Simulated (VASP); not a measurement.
# MgSnO2 (P1) in VASP: relaxation of cell and atoms with PBE

Aim: the relaxation of cell and atoms of MgSnO2 with PBE.

All numbers are computed with VASP 6.6.1; they aren't measurements. Logs are shortened: lines on timing, memory, paths and dates and some standing lists are left out, and cuts for length are marked.

## Step 1: The crystal as given

The typed cell holds 8 atoms: a = 7.721 Å, b = 3.866 Å, c = 5.288 Å, α = 91.41°, β = 90.17°, γ = 90.74°.

The cell was built by a generator and needn't be a form met in nature.

## Step 2: Relaxation of cell and atoms, PBE

The input, INCAR:

```
SYSTEM = MgSnO2
  ALGO = Fast
  EDIFF = 1E-5
  EDIFFG = -0.03
  ENCUT = 520
  GGA = PE
  IBRION = 2
  ISIF = 3
  ISMEAR = 0
  ISYM = 0
  KPAR = 2
  LASPH = .True.
  LCHARG = .False.
  LREAL = Auto
  LWAVE = .False.
  NELM = 80
  NSW = 110
  PREC = Normal
  SIGMA = 0.05
```

The input, KPOINTS:

```
k-points
0
Gamma
  3 5 4
  0 0 0
```

The input, POSCAR:

```
MgSnO2
1.0
    7.7210591000     -0.0503052800     -0.0120758400
   -0.0251526400      3.8655178000     -0.0480312100
   -0.0080853600     -0.0643184600      5.2875394200
Mg Sn O
2 2 4
Direct
    0.9929619800      0.9968531100      0.9315973300
    0.5160397300      0.0259869500      0.8823305200
    0.2439178000      0.4772103300      0.1850158500
    0.7524810800      0.5061127100      0.2374782800
    0.2507367900      0.0000926500      0.0009098800
    0.7615592900      0.0073568700      0.9587692600
    0.9950038500      0.4542034800      0.9998784300
    0.4926103400      0.4683296700      0.9988347100
```

Potentials or basis: VASP PAW PBE potentials, release 64 (Mg, Sn_d, O).

Launch:

```sh
cat potpaw_PBE.64/Mg/POTCAR potpaw_PBE.64/Sn_d/POTCAR potpaw_PBE.64/O/POTCAR > POTCAR
mpirun -np 2 vasp_std > vasp.out
```

OUTCAR:

```text
SYSTEM = MgSnO2
   EDIFF = 1E-5
   EDIFFG = -0.03
   ENCUT = 520
   GGA = PE
   IBRION = 2
   ISIF = 3
   ISMEAR = 0
   ISYM = 0
   LASPH = .True.
   LREAL = Auto
   NELM = 80
   NSW = 110
   PREC = Normal

 ion  position               nearest neighbor table
   1  0.993  0.997  0.932-   6 1.79   7 1.80   5 2.02   7 2.14   3 2.96   4 3.12   3 3.13   4 3.15

   2  0.516  0.026  0.882-   8 1.81   6 1.94   5 2.15   8 2.26   3 3.16   4 3.17   4 3.34   3 3.40

   3  0.244  0.477  0.185-   5 2.07   7 2.15   8 2.16   5 2.27   1 2.96   1 3.13   2 3.16   2 3.40

   4  0.752  0.506  0.237-   7 2.27   8 2.37   6 2.40   6 2.46   1 3.12   1 3.15   2 3.17   2 3.34

   5  0.251  0.000  0.001-   1 2.02   3 2.07   2 2.15   3 2.27
   6  0.762  0.007  0.959-   1 1.79   2 1.94   4 2.40   4 2.46
   7  0.995  0.454  1.000-   1 1.80   1 2.14   3 2.15   4 2.27
   8  0.493  0.468  0.999-   2 1.81   3 2.16   2 2.26   4 2.37

IMPORTANT INFORMATION: All symmetrisations will be switched off!
NOSYMM: (Re-)initialisation of all symmetry stuff for point group C_1.

----------------------------------------------------------------------------------------

                                     Primitive cell

  volume of cell :     157.7804

  direct lattice vectors                    reciprocal lattice vectors
     7.721059100 -0.050305280 -0.012075840     0.129521744  0.000845377  0.000208339
    -0.025152640  3.865517800 -0.048031210     0.001690754  0.258747697  0.003150033
    -0.008085360 -0.064318460  5.287539420     0.000311164  0.002352356  0.189152976

  length of vectors
     7.721232419  3.865898022  5.287936777     0.129524671  0.258772394  0.189167858

  position of ions in fractional coordinates (direct lattice)
     0.992961980  0.996853110  0.931597330
     0.516039730  0.025986950  0.882330520
     0.243917800  0.477210330  0.185015850
     0.752481080  0.506112710  0.237478280
     0.250736790  0.000092650  0.000909880
     0.761559290  0.007356870  0.958769260
     0.995003850  0.454203480  0.999878430
     0.492610340  0.468329670  0.998834710

  ion indices of the primitive-cell ions
   primitive index   ion index
                 1           1
                 2           2
                 3           3
                 4           4
                 5           5
                 6           6
                 7           7
                 8           8

----------------------------------------------------------------------------------------

 KPOINTS: k-points

Automatic generation of k-mesh.
 Grid dimensions read from file:
 generate k-points for:    3    5    4

 Generating k-lattice:

  Cartesian coordinates                     Fractional coordinates (reciprocal lattice)
     0.043173915  0.000281792  0.000069446     0.333333333  0.000000000  0.000000000
     0.000338151  0.051749539  0.000630007     0.000000000  0.200000000  0.000000000
     0.000077791  0.000588089  0.047288244     0.000000000  0.000000000  0.250000000

  Length of vectors
     0.043174890  0.051754479  0.047291965

  Shift w.r.t. Gamma in fractional coordinates (k-lattice)
     0.000000000  0.000000000  0.000000000

 Subroutine IBZKPT returns following result:
 ===========================================

 Found     31 irreducible k-points:

 Following reciprocal coordinates:
            Coordinates               Weight
  0.000000  0.000000  0.000000      1.000000
  0.333333  0.000000 -0.000000      2.000000
 -0.000000  0.200000  0.000000      2.000000
  0.333333  0.200000  0.000000      2.000000
 -0.333333  0.200000  0.000000      2.000000
 -0.000000  0.400000  0.000000      2.000000
[... 16 lines left out ...]
 -0.333333 -0.200000  0.250000      2.000000
  0.000000  0.000000  0.500000      1.000000
 [... further k-points ...]
   k-points           NKPTS =     31   k-points in BZ     NKDIM =     31   number of bands    NBANDS=     33
   number of dos      NEDOS =    301   number of ions     NIONS =      8
   total plane-waves  NPLWV =  34560
   dimension x,y,z NGX =    48 NGY =   24 NGZ =   30
   dimension x,y,z NGXF=    96 NGYF=   48 NGZF=   60
   ions per type =               2   2   4
   NGX,Y,Z   is equivalent  to a cutoff of  10.33, 10.32,  9.43 a.u.
   NGXF,Y,Z  is equivalent  to a cutoff of  20.67, 20.64, 18.86 a.u.
 SYSTEM =  MgSnO2
   PREC   = normal    normal or accurate (medium, high low for compatibility)
   ISTART =      0    job   : 0-new  1-cont  2-samecut
   ICHARG =      2    charge: 1-file 2-atom 10-const
   ISPIN  =      1    spin polarized calculation?
   LNONCOLLINEAR =      F non collinear calculations
   LSORBIT =      F    spin-orbit coupling
   LASPH  =      T    aspherical Exc in radial PAW
   ENCUT  =  520.0 eV  38.22 Ry    6.18 a.u.  14.36  7.19  9.83*2*pi/ulx,y,z
   NELM   =     80;   NELMIN=  2; NELMDL= -5     # of ELM steps
   EDIFF  = 0.1E-04   stopping-criterion for ELM
   LREAL  =      T    real-space projection
   EDIFFG = -.3E-01   stopping-criterion for IOM
   NSW    =    110    number of steps for IOM
   IBRION =      2    ionic relax: 0-MD 1-quasi-New 2-CG
   NFREE  =      1    steps in history (QN), initial steepest desc. (CG)
   ISIF   =      3    stress and relaxation
   ISYM   =      0    0-nonsym 1-usesym 2-fastsym
   POTIM  = 0.5000    time-step for ionic-motion
   TEBEG  =    0.0;   TEEND  =   0.0 temperature during run
   PSTRESS=    0.0 pullay stress
   NELECT =      56.0000    total number of electrons
   NUPDOWN=      -1.0000    fix difference up-down
   EMIN   =  10.00;   EMAX   =-10.00  energy-range for DOS
   EFERMI =   0.00;   METHOD = LEGACY
   ISMEAR =     0;   SIGMA  =   0.05  broadening in eV -4-tet -1-fermi 0-gaus
   EFERMI_NEDOS =   21; number of points for ismear=-14 and -15
   IALGO  =     68    algorithm
   IMIX   =      4    mixing-type and parameters
     AMIX     =   0.40;   BMIX     =  1.00
     AMIX_MAG =   1.60;   BMIX_MAG =  1.00
  volume/ion in A,a.u.               =      19.72       133.09
  Fermi-wavevector in a.u.,A,eV,Ry     =   1.159097  2.190376 18.279513  1.343506
  Thomas-Fermi vector in A             =   2.295693
   LORBIT       =      0    0 simple, 1 ext, 2 COOP (PROOUT), +10 PAW based schemes
   GGA     = PE    functional components
   LHFCALC =     F    Hartree Fock is set to
   AEXX    =    0.0000 exact exchange contribution
   IVDW    =     0    specifies the selected vdW correction
   LEPSILON=     F    determine dielectric tensor
   LRPA    =     F    only Hartree local field effects (RPA)
 conjugate gradient relaxation of ions
 non-spin polarized calculation
 RMM-DIIS sequential band-by-band and
 Gauss-broadening in eV      SIGMA  =   0.05
  energy-cutoff  :      520.00
  volume of cell :      157.78
 maximum number of plane-waves:      4269
   NGX = 29   NGY = 15   NGZ = 19

--------------------------------------- Ionic step        1  -------------------------------------------

 number of electron      56.0000039 magnetization

 Free energy of the ion-electron system (eV)
  ---------------------------------------------------
  ext. energy  EPLUGINS =         0.00000000
  ---------------------------------------------------
  free energy    TOTEN  =       -43.14571885 eV

  energy without entropy =      -43.14571885  energy(sigma->0) =      -43.14571885

------------------------ aborting loop because EDIFF is reached ----------------------------------------

  FORCE on cell =-STRESS in cart. coord.  units (eV):
  Direction    XX          YY          ZZ          XY          YZ          ZX
  --------------------------------------------------------------------------------------
  -------------------------------------------------------------------------------------
  Total        5.6066458      7.0604231     -1.2746886      1.1139936      3.3561822      0.4233863
  in kB       56.9325631     71.6949134    -12.9437977     11.3120239     34.0802791      4.2992669
  external PRESSURE =      38.5612263 kB  Pullay stress =       0.0000000 kB
[... 107 lines left out ...]
  FREE ENERGIE OF THE ION-ELECTRON SYSTEM (eV)
  ---------------------------------------------------
  free  energy   TOTEN  =       -44.2679433528 eV

  energy  without entropy=      -44.2679433528  energy(sigma->0) =      -44.26794335

[... ionic steps 4 to 18 ...]

--------------------------------------- Ionic step       19  -------------------------------------------

 number of electron      55.9999956 magnetization

------------------------ aborting loop because EDIFF is reached ----------------------------------------

  FORCE on cell =-STRESS in cart. coord.  units (eV):
  Direction    XX          YY          ZZ          XY          YZ          ZX
  --------------------------------------------------------------------------------------
  -------------------------------------------------------------------------------------
  Total        0.0211908      0.1465797      0.0150439      0.0240188     -0.0476374      0.0435551
  in kB        0.2143303      1.4825503      0.1521585      0.2429333     -0.4818191      0.4405290
  external PRESSURE =       0.6163464 kB  Pullay stress =       0.0000000 kB
[... 69 lines left out ...]
  energy  without entropy=      -44.6823777404  energy(sigma->0) =      -44.68237774

--------------------------------------- Ionic step       21  -------------------------------------------

 number of electron      55.9999958 magnetization

 Free energy of the ion-electron system (eV)
  ---------------------------------------------------
  ext. energy  EPLUGINS =         0.00000000
  ---------------------------------------------------
  free energy    TOTEN  =       -44.68278302 eV

  energy without entropy =      -44.68278302  energy(sigma->0) =      -44.68278302

 E-fermi :   2.5845     XC(G=0):  -8.3431

 val. band max:        2.3207040075   @ k =   0.0000   0.0000   0.5000
 cond. band min:       4.0247144598   @ k =   0.0000   0.0000   0.5000
 fundamental gap:      1.7040104523
 Fermi energy:         2.5845265712

 k-point     1 :       0.0000    0.0000    0.0000
  band No.  band energies     occupation
      1     -18.1248      2.00000
      2     -18.0262      2.00000
      3     -18.0206      2.00000
      4     -17.8784      2.00000
      5     -17.8704      2.00000
      6     -17.8673      2.00000
[... 853 lines left out ...]
     32       7.6923      0.00000
     33       7.7368      0.00000

 [... further k-points ...]

------------------------ aborting loop because EDIFF is reached ----------------------------------------

  FORCE on cell =-STRESS in cart. coord.  units (eV):
  Direction    XX          YY          ZZ          XY          YZ          ZX
  --------------------------------------------------------------------------------------
  -------------------------------------------------------------------------------------
  Total       -0.1364768      0.0146698     -0.0560138      0.0053227     -0.0223219      0.0288865
  in kB       -1.3779318      0.1481126     -0.5655412      0.0537405     -0.2253724      0.2916518
  external PRESSURE =      -0.5984535 kB  Pullay stress =       0.0000000 kB
[... 23 lines left out ...]
  FREE ENERGIE OF THE ION-ELECTRON SYSTEM (eV)
  ---------------------------------------------------
  free  energy   TOTEN  =       -44.6827830238 eV

  energy  without entropy=      -44.6827830238  energy(sigma->0) =      -44.68278302

 reached required accuracy - stopping structural energy minimisation
```

Run time: 12 min. Hardware: 2 MPI ranks of Intel Xeon Platinum 8259CL at 2.50GHz (Skylake/Cascade Lake), shared host; peak memory 0.24 GiB.

Results:

| Item | Value |
| --- | --- |
| Free energy | -44.6828 eV |
| Relaxed volume | 19.84 Å³/atom |
| Relaxed cell | a = 7.839 Å, b = 3.877 Å, c = 5.224 Å, α = 90.29°, β = 88.66°, γ = 90.01° |
| Space group after relaxing (to 0.05 Å) | Pm (No. 6) |
| Energy gained by relaxing | 192.1 meV/atom |
| Ionic steps | 21 |
| Pressure after relaxing | -0.1 GPa |
| Largest force after relaxing | 0.028 eV/Å |
| Band gap on the k mesh | 1.70 eV, direct |

Forces on the atoms (eV/Å):
```
Mg   0.021 -0.010 -0.001
Mg  -0.004  0.002  0.009
Sn  -0.025  0.007 -0.009
Sn  -0.013  0.009 -0.011
O   -0.004 -0.001  0.010
O    0.014  0.002  0.013
O    0.000 -0.010 -0.009
O    0.011  0.002 -0.002
```

Step by step:
| step | energy change (eV) | largest force (eV/Å) | pressure (GPa) | volume (Å³) |
| --- | --- | --- | --- | --- |
| 1 | 0.0000 | 3.7180 | 3.86 | 157.78 |
| 2 | -0.9784 | 1.6132 | -4.17 | 168.68 |
| 3 | -1.1222 | 1.7248 | -2.99 | 165.11 |
| 4 | -1.4355 | 0.8615 | 0.39 | 158.09 |
| 5 | -1.4406 | 0.8887 | 0.93 | 157.18 |
| 6 | -1.5150 | 0.3504 | -0.06 | 158.25 |
| 7 | -1.5157 | 0.3850 | -0.07 | 158.36 |
| 8 | -1.5277 | 0.1494 | -0.11 | 158.27 |
| 9 | -1.5295 | 0.1628 | -0.09 | 158.23 |
| 10 | -1.5328 | 0.0834 | 0.16 | 157.93 |
| 11 | -1.5332 | 0.0835 | 0.24 | 157.81 |
| 12 | -1.5348 | 0.0514 | -0.06 | 158.45 |
| 13 | -1.5348 | 0.0562 | -0.15 | 158.55 |
| 14 | -1.5356 | 0.0608 | -0.08 | 158.51 |
| 15 | -1.5357 | 0.0660 | -0.05 | 158.49 |
| 16 | -1.5362 | 0.0448 | 0.10 | 158.30 |
| 17 | -1.5362 | 0.0453 | 0.06 | 158.29 |
| 18 | -1.5362 | 0.0472 | 0.14 | 158.25 |
| 19 | -1.5365 | 0.0375 | 0.06 | 158.41 |
| 20 | -1.5367 | 0.0391 | 0.00 | 158.58 |
| 21 | -1.5371 | 0.0276 | -0.06 | 158.69 |

Final structure:
```xyz
8
Lattice="7.8383 -0.0007 0.0917 0.0000 3.8766 -0.0095 0.0608 -0.0134 5.2231" Properties=species:S:1:pos:R:3 pbc="T T T"
Mg    0.0747    3.8321    4.7458
Mg    3.9938    3.8290    4.7270
Sn    1.9807    1.9089    1.0914
Sn    5.8547    1.9076    1.1310
O     2.0335    3.8318    5.1901
O     5.9430    3.8306    5.2279
O     0.0070    1.9082    0.0239
O     3.9854    1.8921    5.2157
```

Caveat: spin-orbit coupling is left out, which moves the levels of the heavy elements; an odd mesh through Γ misses points on the zone boundary, where band edges often lie.

Checking the settings:

There is a warning in the output of the VASP run above:

```
You have a (more or less) 'small supercell' and for smaller cells
it is recommended to use the reciprocal-space projection scheme!
The real-space optimization is not efficient for small cells and it
is also less accurate ...
Therefore, set LREAL=.FALSE. in the INCAR file.
```

LREAL = Auto evaluates the projectors on a real-space grid. That approximation is meant to save time in large cells, and LREAL = .FALSE. avoids its error.

The run was repeated with this line in the INCAR, and nothing else changed:

```
LREAL = .FALSE.
```

The warning no longer appears.

|  | first run | second run |
| --- | --- | --- |
| energy per atom, σ → 0 (eV) | -5.5853 | -5.6602 |
| relaxed volume per atom (Å³) | 19.84 | 17.39 |
| gap on the k mesh (eV) | 1.70 | 1.87 |

The two relaxations end in noticeably different cells, so the difference may come largely from reaching another minimum, and not from the setting alone. The second run's values belong to that other cell.

Both runs used VASP 6.6.1, the later one in a build with local bug fixes that don't change this comparison. The second took 49 min on one core of an Intel Xeon 6975P-C, on a shared host.
